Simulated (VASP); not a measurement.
Wanted: the native input for a VASP 6.6.1 run.

- Task: dielectric tensor
- Functional: r2SCAN
- Potentials or basis: VASP PAW PBE potentials, release 64 (Cd, Te)
- Cutoff: 520 eV
- k mesh: 6 × 6 × 6
- Occupations: gaussian, width 0.01 eV
- Spin: no spin polarisation
- Dipole correction: no
- Further INCAR settings: ALGO = Normal; EDIFF = 1e-08

The structure of CdTe lies in POSCAR:

```
CdTe
1.0
    0.0000000000      3.2799551162      3.2471555650
    3.2799551162      0.0000000000      3.2471555650
    3.2799551162      3.2799551162      0.0000000000
Cd Te
1 1
Direct
    0.0000000000      0.0000000000      0.0000000000
    0.2500000000      0.2500000000      0.2500000000
```

This cell differs from its parent crystal: uniaxial z strain -1.0%.

These files were run (other wordings do the same):

INCAR

```
SYSTEM = CdTe
  ALGO = Normal
  EDIFF = 1E-8
  ENCUT = 520
  ISIF = 2
  ISMEAR = 0
  LASPH = .True.
  LCALCEPS = .True.
  LCHARG = .False.
  LMIXTAU = .True.
  LREAL = .False.
  LWAVE = .False.
  METAGGA = R2SCAN
  NELM = 80
  PREC = Accurate
  SIGMA = 0.01
```

KPOINTS

```
k-points
0
Gamma
  6 6 6
  0 0 0
```

Potentials or basis: VASP PAW PBE potentials, release 64 (Cd, Te).

The run is started by

```bash
$ cat potpaw_PBE.64/Cd/POTCAR potpaw_PBE.64/Te/POTCAR > POTCAR
$ mpirun -np 1 vasp_std > vasp.out
```

Results of the run:

```
Band gap on the k mesh                  : 1.16 eV
Electronic dielectric tensor (diagonal) : 7.31, 7.31, 7.26
Born charges (mean of the diagonal)     : Cd +2.23; Te -2.23 e
```

Caveat: the cell differs from its parent crystal (uniaxial z strain -1.0%); spin-orbit coupling is left out, which moves the levels of the heavy elements.

It took 38 min on 1 thread of Intel(R) Xeon(R) 6975P-C (Granite Rapids), with other jobs on the host, peak memory 0.55 GiB.

Follow-up:

There is a warning in the output of the VASP run above:

```
One or more components of EFIELD_PEAD are too large for comfort. In
all probability, you are too near to the onset of Zener tunneling.
Possible SOLUTIONS:
) Choose a smaller electric field.
) Use a less dense grid of k-points.
```

The finite field is too strong for this gap and k mesh. Near the onset of Zener tunnelling the polarised state is no longer stable, and the response needn't be linear. A weaker field also needs a tight EDIFF, as the signal shrinks with it.

The run was repeated with this line in the INCAR, all else as before:

```
EFIELD_PEAD = 0.002 0.002 0.002
```

The warning no longer appears.

|  | first run | second run |
| --- | --- | --- |
| electronic dielectric constant, mean of the diagonal | 7.29 | 7.25 |
| largest Born charge in size, mean of the diagonal (e) | 2.23 | 2.23 |

Here the values hardly move, which could only be known by checking.

Both runs used VASP 6.6.1, the later one in a build with local bug fixes. The second took 20 min on one core of an Intel Xeon 6975P-C, on a shared host.
